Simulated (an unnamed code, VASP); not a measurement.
**Fe in VASP and in the unnamed code**

```xyz
4
Lattice="2.5538 0.0000 0.0000 -1.2769 2.2116 0.0000 0.0000 0.0000 8.3406" Properties=species:S:1:pos:R:3 pbc="T T T"
Fe    0.0000    0.0000    0.0000
Fe    0.0000    0.0000    4.1703
Fe    0.0000    1.4744    2.0851
Fe    1.2769    0.7372    6.2554
```

Alike in both runs: task relaxation of cell and atoms; functional PBEsol; k mesh 14 × 14 × 4; occupations fermi-dirac, width 0.1 eV; no spin polarisation.

|  | VASP | unnamed code |
| --- | --- | --- |
| version | VASP 6.6.1 | unnamed code |
| potentials or method | VASP PAW PBE potentials, release 64 (Fe), cutoff 600 eV | plane waves (420 eV) with PAW, scalar-relativistic |
| valence electrons in the cell | 32 | 64 |

The unnamed code gave:

| Quantity | Value |
| --- | --- |
| relaxed volume (Å³/atom) | 9.87 |
| relaxed cell length with the largest relative difference (Å) | 7.788 |

Q: Estimate VASP's values.

A: Relaxed volume (Å³/atom): 9.85; relaxed cell length with the largest relative difference (Å): 7.783.

VASP's potentials were made for PBE, not for PBEsol, and the unnamed code warns of the same on its side. VASP's potentials hold 32 valence electrons a cell and the unnamed code's 64, so a difference there can come from the potentials and not from the codes.

Noted on VASP's run: the volume moved by over 15 %; too few bands were computed for a metal, which may touch its energy and stress.

Follow-up:

There is a warning in the output of the VASP run above:

```
Your highest band is occupied at some k-points! Unless you are
performing a calculation for an insulator or semiconductor, without
unoccupied bands, you have included TOO FEW BANDS!! Please increase
the parameter NBANDS in file INCAR to ensure that the highest band
is unoccupied at all k-points. It is always recommended to include
a few unoccupied bands to accelerate the convergence of
molecular-dynamics runs (even for insulators or semiconductors),
since the presence of unoccupied bands improves wavefunction
prediction and helps to suppress 'band-crossings'.
```

With 20 bands the highest one wasn't always empty. A run without an empty band can't tell whether further states should be occupied, and if they should, its results are off.

So the calculation was run again with this line in the INCAR, and nothing else changed:

```
NBANDS = 28
```

The warning no longer appears.

|  | first run | second run |
| --- | --- | --- |
| relaxed volume per atom (Å³) | 9.85 | 9.85 |
| relaxed length of the third cell vector (Å) | 7.783 | 7.784 |

Here the values hardly move, which could only be known by checking.

Both runs used VASP 6.6.1, the later one in a build with local bug fixes.
